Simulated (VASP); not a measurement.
Set up this calculation in VASP 6.6.1, as the native input.

```yaml
Task: relaxation of cell and atoms
Functional: PBE
Potentials_or_basis: VASP PAW PBE potentials, release 64 (Zr_sv, Ta_pv, S)
Cutoff: 600 eV
k_mesh: 4 × 4 × 4
Occupations: gaussian, width 0.1 eV
Spin: no spin polarisation
Dipole_correction: no
Further_INCAR_settings: ALGO = Normal; EDIFF = 1e-06; IBRION = 2; EDIFFG = -0.04; NSW = 90; ISIF = 3
```

The structure of ZrTaS3 lies in POSCAR:

```
ZrTaS3
1.0
    4.7430803104      0.0000000000      0.0000000000
    0.0000000000      4.7430803104      0.0000000000
    0.0000000000      0.0000000000      4.6407374014
Zr Ta S
1 1 3
Direct
    0.0000000000      0.0000000000      0.5000000000
    0.5000000000      0.5000000000      0.0000000000
    0.5000000000      0.5000000000      0.5000000000
    0.0000000000      0.5000000000      0.0000000000
    0.5000000000      0.0000000000      0.0000000000
```

The cell was generated, and may not be a known phase.

One way to write it, as run:

INCAR

```
SYSTEM = ZrTaS3
ALGO     = Normal         ! electronic algorithm
EDIFF    = 1E-6           ! SCF threshold, eV
EDIFFG   = -0.04          ! ionic threshold
ENCUT    = 600            ! plane-wave cutoff, eV
GGA      = PE             ! functional
IBRION   = 2              ! ionic algorithm
ISIF     = 3              ! what is computed and relaxed
ISMEAR   = 0              ! smearing method
LASPH    = .True.         ! aspherical terms in the spheres
LCHARG   = .False.        ! write CHGCAR
LREAL    = .False.        ! projectors in reciprocal space
LWAVE    = .False.        ! write WAVECAR
NELM     = 100            ! most SCF steps
NSW      = 90             ! ionic steps
PREC     = Accurate       ! precision mode
SIGMA    = 0.1            ! smearing width, eV
```

KPOINTS

```
k-points
0
Gamma
  4 4 4
  0 0 0
```

Potentials or basis: VASP PAW PBE potentials, release 64 (Zr_sv, Ta_pv, S).

Run with:

```sh
$ cat potpaw_PBE.64/Zr_sv/POTCAR potpaw_PBE.64/Ta_pv/POTCAR potpaw_PBE.64/S/POTCAR > POTCAR
$ mpirun -np 1 vasp_std > vasp.out
```

Results of the run:

```json
{
  "Relaxed volume": "21.01 Å³/atom",
  "Relaxed cell": "a = 4.723 Å, b = 4.723 Å, c = 4.709 Å, α = 90.00°, β = 90.00°, γ = 90.00°",
  "Space group after relaxing (to 0.1 Å)": "Pm-3m (No. 221)",
  "Energy gained by relaxing": "2.0 meV/atom",
  "Ionic steps": "5",
  "Pressure after relaxing": "0.0 GPa"
}
```

Caveat: the highest band isn't always empty, so the run may have too few bands.

Wall time 6.5 min on 1 thread of Intel Xeon 8259CL (shared host), peak memory 0.29 GiB.

Refining the calculation:

The output of the VASP run above holds a warning:

```
Your highest band is occupied at some k-points! Unless you are
performing a calculation for an insulator or semiconductor, without
unoccupied bands, you have included TOO FEW BANDS!! Please increase
the parameter NBANDS in file INCAR to ensure that the highest band
is unoccupied at all k-points. It is always recommended to include
a few unoccupied bands to accelerate the convergence of
molecular-dynamics runs (even for insulators or semiconductors),
since the presence of unoccupied bands improves wavefunction
prediction and helps to suppress 'band-crossings'.
```

With 24 bands the highest one wasn't always empty. A run without an empty band can't tell whether further states should be occupied, and if they should, its results are off.

The run was repeated with this line in the INCAR, and nothing else changed:

```
NBANDS = 34
```

The warning no longer appears.

|  | first run | second run |
| --- | --- | --- |
| relaxed volume per atom (Å³) | 21.01 | 21.01 |
| relaxed length of the first cell vector (Å) | 4.723 | 4.721 |
| relaxed length of the third cell vector (Å) | 4.709 | 4.713 |

Here the values hardly move, which could only be known by checking.

Both runs used VASP 6.6.1, the later one in a build with local bug fixes. The second took 168 s on one core of an Intel Xeon 6975P-C, on a shared host.
